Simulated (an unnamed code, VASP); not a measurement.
# TiZn (Ti-Zn-Zn-Ti stack, (111) layers): VASP beside the unnamed code, part 2 of 2

Aim: how closely do two programs agree when they are given the same cell, functional and k mesh? Of the first pair: The structure shown is the start of the unnamed-code relaxation below; VASP solves that cell, so the two are compared at the walk's first step.

VASP 6.6.1 and the unnamed code.

So far. Step 4 (Side by side): The forces differ by 6.4 meV/Å r.m.s., which is 7.4 % of the r.m.s. force of 0.087 eV/Å (both taken over all components). Where the cell holds vacuum, a pressure given here is an average over it and none of the material. Step 5 (unnamed code: relaxation, PBEsol): This is the run of step 2 again, met here at its other cell.

### 6. VASP: single point, PBEsol, relaxed cell, pair 2

Level of this step: PBEsol; plane waves and PAW (Ti_sv, Zn) (VASP).

The same cell, functional, mesh and smearing now go to VASP, with its own data sets.

Contents of INCAR:

```
SYSTEM = TiZn
PREC = Accurate
ENCUT = 400
EDIFF = 1E-06
NELM = 120
ISMEAR = 0
SIGMA = 0.1
LREAL = .FALSE.
ALGO = Normal
GGA = PS
NBANDS = 30
LASPH = .TRUE.
LORBIT = 11
LWAVE = .FALSE.
LCHARG = .FALSE.
ISIF = 2
LDIPOL = .TRUE.
IDIPOL = 3
DIPOL = 0.5 0.5 0.238
LVHAR = .TRUE.
GGA_COMPAT = .FALSE.
NELMDL = -8
KPAR = 2
```

Contents of POSCAR:

```
TiZn
1.0
    2.6926070454      0.0000000000      0.0000000000
   -1.3463035227      2.3318661038      0.0000000000
    0.0000000000      0.0000000000     37.3993599287
Ti Zn
2 2
Direct
    0.0000000000      0.0000000000      0.1459975876
    0.0000000000      0.0000000000      0.3299378304
    0.3333333333      0.6666666667      0.2080576328
    0.6666666667      0.3333333333      0.2678777852
```

Contents of KPOINTS:

```
Automatic mesh
0
Gamma
12 12 1
0 0 0
```

The projector-augmented-wave data sets are Ti_sv and Zn (PBE family, release 64).

The run is started by

```
mpirun -np 2 vasp_std
```

Numbers of over 12 decimals in the logs are rounded to 6 here.

Log:

```text
[banner, memory and clock lines left out]
running    2 mpi-ranks, on    1 nodes
[...]
[... a notice as in an earlier step ...]

 LDA part: xc-table for (Slater+PW92), standard interpolation
 POSCAR, INCAR and KPOINTS ok, starting setup
[...]
entering main loop
       N       E                     dE             d eps       ncg     rms          rms(c)
DAV:   1     0.377189059761E+03    0.37719E+03   -0.21961E+04  1332   0.132E+03
DAV:   2     0.256300481250E+02   -0.35156E+03   -0.34225E+03  1218   0.392E+02
DAV:   3    -0.142348838856E+02   -0.39865E+02   -0.38026E+02  1836   0.133E+02
DAV:   4    -0.198062423226E+02   -0.55714E+01   -0.54859E+01  1780   0.317E+01
[...]
DAV:  26    -0.179644045603E+02   -0.18101E-05   -0.50025E-08   616   0.828E-04    0.108E-04
DAV:  27    -0.179644062813E+02   -0.17210E-05   -0.10846E-07   710   0.656E-04    0.176E-04
DAV:  28    -0.179644066726E+02   -0.39128E-06   -0.91912E-09   588   0.379E-04
   1 F= -.17964407E+02 E0= -.17947192E+02  d E =-.344299E-01
```

OUTCAR, selected parts (step 6):

```text
  Total       -0.2343985     -0.2343985     -0.1994182      0.0000000      0.0000000     -0.0000000
  in kB       -1.5992805     -1.5992805     -1.3606132      0.0000000      0.0000000     -0.0000000
  external PRESSURE =      -1.5197247 kB  Pullay stress =       0.0000000 kB

 POSITION                                       TOTAL-FORCE (eV/Angst)
 -----------------------------------------------------------------------------------
      0.00000      0.00000      5.46022         0.000000     -0.000000     -0.010551
      0.00000      0.00000     12.33946        -0.000000     -0.000000      0.010551
     -0.00000      1.55458      7.78122         0.000000      0.000000     -0.012703
      1.34630      0.77729     10.01846        -0.000000     -0.000000      0.012703
 -----------------------------------------------------------------------------------
    total drift:                                0.000000      0.000000      0.000069

  FREE ENERGIE OF THE ION-ELECTRON SYSTEM (eV)
  ---------------------------------------------------
  free  energy   TOTEN  =       -17.9644066726 eV

  energy  without entropy=      -17.9299767848  energy(sigma->0) =      -17.94719173

[... 1 part as in an earlier step ...]

[... 2 further parts left out ...]
[key lines of the parts left out:]
E-fermi :  -1.8941
```

The run ends at a pressure of -0.15 GPa, with forces up to 0.013 eV/Å.

### 7. Comparison

The largest component of a force difference here is 13 meV/Å. Where the cell holds vacuum, a pressure given here is an average over it and none of the material.

### 8. VASP: zone-centre phonons, PBEsol

Second derivatives magnify differences that forces hide, and they need a tight electronic threshold.

INCAR: that of step 6 with these lines changed.

```diff
@@ -2,7 +2,7 @@
 PREC = Accurate
-ENCUT = 400
-EDIFF = 1E-06
+ENCUT = 500
+EDIFF = 1E-08
 NELM = 120
-ISMEAR = 0
-SIGMA = 0.1
+ISMEAR = 1
+SIGMA = 0.2
 LREAL = .FALSE.
@@ -20,2 +20,3 @@
 LVHAR = .TRUE.
+IBRION = 8
 GGA_COMPAT = .FALSE.
```

Contents of POSCAR:

```
TiZn
1.0
    2.6910540152      0.0000000000      0.0000000000
   -1.3455270076      2.3305211401      0.0000000000
    0.0000000000      0.0000000000     37.3993599287
Ti Zn
2 2
Direct
    0.0000000000      0.0000000000      0.1459521761
    0.0000000000      0.0000000000      0.3299832419
    0.3333333333      0.6666666667      0.2080364896
    0.6666666667      0.3333333333      0.2678989284
```

Contents of KPOINTS:

```
Automatic mesh
0
Gamma
8 8 1
0 0 0
```

The run is started by

```
mpirun -np 2 vasp_std
```

Log:

```text
[... set-up lines as in an earlier step ...]
 entering main loop
       N       E                     dE             d eps       ncg     rms          rms(c)
DAV:   1     0.411580465623E+03    0.41158E+03   -0.24083E+04   664   0.152E+03
DAV:   2     0.284627421917E+02   -0.38312E+03   -0.37464E+03   638   0.419E+02
DAV:   3    -0.140492853047E+02   -0.42512E+02   -0.40891E+02   972   0.140E+02
DAV:   4    -0.198094770036E+02   -0.57602E+01   -0.56585E+01   974   0.339E+01
[...]
DAV:  30    -0.179422698257E+02   -0.84055E-07   -0.59470E-10   358   0.125E-04    0.216E-05
DAV:  31    -0.179422698452E+02   -0.19532E-07    0.20149E-11   324   0.838E-05    0.153E-05
DAV:  32    -0.179422698479E+02   -0.26866E-08    0.15521E-10   318   0.323E-05
   1 F= -.17942270E+02 E0= -.17936415E+02  d E =-.175649E-01
 Linear response reoptimize wavefunctions to high precision
DAV:   1    -0.179422698519E+02   -0.39490E-08    0.20285E-10   324   0.217E-05
DAV:   2    -0.179422698518E+02    0.10186E-09    0.22148E-10   318   0.111E-05
[...]
RMM:  18    -0.199934746017E+00   -0.37092E-09    0.14753E-07  5152   0.918E-05    0.729E-06
RMM:  19    -0.199934750757E+00   -0.47398E-08    0.10539E-07  5053   0.708E-05    0.141E-05
RMM:  20    -0.199934750605E+00    0.15141E-09    0.84653E-08  4794   0.532E-05    0.158E-05
 first order change of Fermi-energy   0.23271E-04
 force on displaced ion       3 direction 1 :  -1.470   0.001  -0.000
 Linear response progress:
  Degree of freedom:   4/  4
       N       E                     dE             d eps       ncg     rms          rms(c)
RMM:   1    -0.943520877037E+00   -0.94352E+00    0.94457E-02  1432   0.113E+01
RMM:   2    -0.117246895850E+01   -0.22895E+00    0.23373E+00   831   0.717E+00    0.112E+01
RMM:   3    -0.140055260415E+04   -0.13994E+04   -0.12035E+02  1591   0.399E+01    0.316E+02
RMM:   4    -0.339714264245E+01    0.13972E+04   -0.68688E+01  1411   0.373E+01    0.125E+01
[...]
RMM:  28    -0.230838362392E+00   -0.30877E-07   -0.11547E-07  1447   0.151E-04    0.180E-05
RMM:  29    -0.230838408095E+00   -0.45703E-07   -0.13677E-07  1468   0.120E-04    0.119E-05
RMM:  30    -0.230838409416E+00   -0.13208E-08   -0.74296E-08  1462   0.922E-05    0.205E-05
 first order change of Fermi-energy   0.17115E+00
 force on displaced ion       3 direction 3 :   0.000  -0.000  27.800
 Linear response finished
```

Parts of OUTCAR (step 8):

```text
  Total        0.2338428      0.2338428      0.0407554      0.0000000      0.0000000     -0.0000000
  in kB        1.5973313      1.5973313      0.2783915      0.0000000      0.0000000     -0.0000000
  external PRESSURE =       1.1576847 kB  Pullay stress =       0.0000000 kB

 POSITION                                       TOTAL-FORCE (eV/Angst)
 -----------------------------------------------------------------------------------
      0.00000      0.00000      5.45852        -0.000000     -0.000000      0.000715
      0.00000      0.00000     12.34116        -0.000000     -0.000000     -0.000715
     -0.00000      1.55368      7.78043         0.000000     -0.000000     -0.030489
      1.34553      0.77684     10.01925        -0.000000      0.000000      0.030489
 -----------------------------------------------------------------------------------
    total drift:                                0.000001     -0.000001      0.000608

[... 2 further parts left out ...]
```

Energies printed during the response cycles are not total energies of the cell.

### 9. The unnamed code: zone-centre phonons, PBEsol

The same cell, functional, mesh and smearing now go to the unnamed code, which takes its cutoff from its data sets.

The cell is taken from a series of runs on this material, whose earlier steps may have relaxed, scaled, displaced or heated it; both programs get it as it stands.

Contents of input.yaml:

```yaml
crystal:
  lattice:
    - [2.6910540152, 0.0, 0.0]
    - [-1.3455270076, 2.3305211401, 0.0]
    - [0.0, 0.0, 37.3993599287]
  atoms:
    - { symbol: Ti, position: [0.0, 0.0, 0.1459521761] }
    - { symbol: Zn, position: [0.3333333333, 0.6666666667, 0.2080364896] }
    - { symbol: Zn, position: [0.6666666667, 0.3333333333, 0.2678989284] }
    - { symbol: Ti, position: [0.0, 0.0, 0.3299832419] }
  periodic: [true, true, false]
kpoints:
  mp_grid: { grid: [8, 8, 1] }
hamiltonian:
  xc: pbesol
  pseudopotentials: { kind: paw, paw: { folder: soft_1 }, xc_functional: pbe }
scf:
  occupations: { method: methfessel_paxton, width: 0.2 }
output:
  eigenvalues: true
phonons:
  method: dfpt
  qmesh: [2, 2, 1]
  temperatures: { t_max: 1000, t_step: 50 }
  qpath:
    path:
      - [0.0, 0.0, 0.0]
      - [0.5, 0.0, 0.0]
      - [0.33333333, 0.33333333, 0.0]
      - [0.0, 0.0, 0.0]
    npoints: 10
```

The run is started by

```
dft run input.yaml --threads 4 --pin off --max-ram 12288MiB --backend cpu --events-out ev --progress --plain --runs-dir out
```

Log:

```text
[...]
largest difference from the sums on the solved wave vectors: F 7.89e-2 eV, S 7.82e-5 and C_V 2.36e-5 eV/K
  zero-point energy: 0.065652 eV/cell   skipped modes (ω ≤ 0): 260, of them read as no rigid motion or as one in doubt: 257 (3.772e0 modes/cell left out, lowest -267.03 cm⁻¹)   left out of the sums: 3.15e-1 of the cell's modes: C_V's classical limit lies that fraction below 3 k_B per atom; for a crystal, a wire or a layer, F and S can be off by more, and a phonons.interpolated_qmesh denser along its periods is the remedy for the sampling
[key lines of the parts left out:]
SCF converged after 16 iterations
Free energy (F): -11507.701175 eV
Fermi energy:    -4.824711 eV
```

The job ended after 3.2 min (4 threads of Arm Neoverse N1, shared host; peak memory 1.1 GiB).

### 10. Side by side

What differs besides the data sets and the points named for the pairs above, as far as they apply: VASP's run holds the zone centre alone; the cutoff is 420 eV in the unnamed code and 500 eV in VASP. Total energies have different zeros and are not compared.

Both answers:

| quantity | unnamed code | VASP | difference |
| --- | --- | --- | --- |
| frequency 1 of the sorted lists (cm⁻¹) | 0.0 | -513.3 | +513.3 |

That frequency is where the two lists differ most. Here are all the zone-centre modes by rising frequency (cm⁻¹; imaginary ones negative). Three are rigid translations and should lie at zero:

| program | modes |
| --- | --- |
| unnamed code | 0.0, 0.0, 0.0, 47.4, 47.4, 96.6, 96.6, 99.3, 110.1, 110.1, 193.0, 213.1 |
| VASP | -513.3, -1.6, -1.6, 48.2, 48.2, 96.3, 96.3, 99.9, 109.5, 109.5, 212.0, 633.7 |

Not compared: the zone-centre modes one by one (VASP has an acoustic mode far from zero). Where the cell holds vacuum, a pressure given here is an average over it and none of the material.

### 11. What came out

| Property | Result |
| --- | --- |
| r.m.s. force difference (single point, PBEsol, start cell, pair 1) | 6.4 meV/Å |
| r.m.s. force difference (single point, PBEsol, relaxed cell, pair 2) | 6.7 meV/Å |
| difference in frequency 1 of the sorted lists (zone-centre phonons, PBEsol) | 513 cm⁻¹ |

**Reading.** The r.m.s. force difference is 6.7 meV/Å (single point, PBEsol, relaxed cell, pair 2), within the 12 meV/Å picked in this series as the mark of a large difference. What causes the difference of the zone-centre phonons, PBEsol pair stays open here. 1 further pair of this series is not shown here. How closely two codes agree says nothing of how well the functional describes the real material.

### A fault in the set-up: the dipole correction in a response run

The input of VASP's phonon run in step 8 combines linear response (IBRION = 8) with the dipole correction (LDIPOL). VASP doesn't warn of that, but in this version the combination can spoil the modes that move atoms along the normal. The modes show it: a free slab can be moved in any direction at no cost, so three of them must be zero, yet only two lie within 10 cm⁻¹ of zero.

The rerun leaves the dipole correction out. Changes to INCAR:

```diff
-LDIPOL = .TRUE.
-IDIPOL = 3
-DIPOL = 0.5 0.5 0.238
-LVHAR = .TRUE.
-KPAR = 2
+KPAR = 4
```

KPAR shares the k points among the ranks. The runs of the test:

| run | LDIPOL |
| --- | --- |
| first run | on |
| on the first run's build | off |
| rerun | off |
| finite displacements | on |

The modes in cm⁻¹, with imaginary ones negative and each column sorted, so that a row need not be the same vibration throughout:

| no. | first run | on the first run's build | rerun | finite displacements | unnamed code, unchanged |
| --- | --- | --- | --- | --- | --- |
| 1 | -513.3 | -2.1 | -1.0 | -1.0 | 0.0 |
| 2 | -1.6 | -2.1 | -0.2 | -0.3 | 0.0 |
| 3 | -1.6 | -1.1 | -0.2 | -0.3 | 0.0 |
| 4 | 48.2 | 49.6 | 44.1 | 45.1 | 47.4 |
| 5 | 48.2 | 49.6 | 44.1 | 45.1 | 47.4 |
| 6 | 96.3 | 97.0 | 94.6 | 95.0 | 96.6 |
| 7 | 96.3 | 97.0 | 94.6 | 95.0 | 96.6 |
| 8 | 99.9 | 98.5 | 98.4 | 99.0 | 99.3 |
| 9 | 109.5 | 109.9 | 108.5 | 108.8 | 110.1 |
| 10 | 109.5 | 109.9 | 108.5 | 108.8 | 110.1 |
| 11 | 212.0 | 192.0 | 192.0 | 192.2 | 193.0 |
| 12 | 633.7 | 212.1 | 212.1 | 212.7 | 213.1 |

Finite displacements (IBRION = 6) are an independent check, and do work with the dipole correction. Row by row, the rerun and that check differ by at most 1.0 cm⁻¹. On the first run's build of VASP, leaving the correction out isn't enough. That build's linear response has a second fault on this input, which the other build doesn't show. The first run was on 2 MPI ranks of AMD EPYC 9R45 (Zen 5), shared host. The other new runs used another build of VASP 6.6.1, on 4 MPI ranks of AMD EPYC (Zen 4) in a virtual machine, shared host.

Row by row, the first run and the rerun differ most at no. 1 (-513.3 against -1.0 cm⁻¹), no. 11 (212.0 against 192.0 cm⁻¹) and no. 12 (633.7 against 212.1 cm⁻¹). Row by row, the rerun and the unnamed code differ by at most 3.3 cm⁻¹. The new values replace the first ones. The other numbers above are still those of the first settings.

[Lines on the potential files, build, host, timing and source positions are cut from VASP's logs without a mark.]

[Logs are printed without paths, hosts, clocks, repeated set-up lines and the standing remarks that a program may print on its own settings, such as how far it seeks lower states.]

[Hosts, paths, dates, database ids (printed as entryN), source tags and the programs' standing remarks are cut or masked in the printed files.]

[VASP runs that did not converge can be left out without a line of their own.]
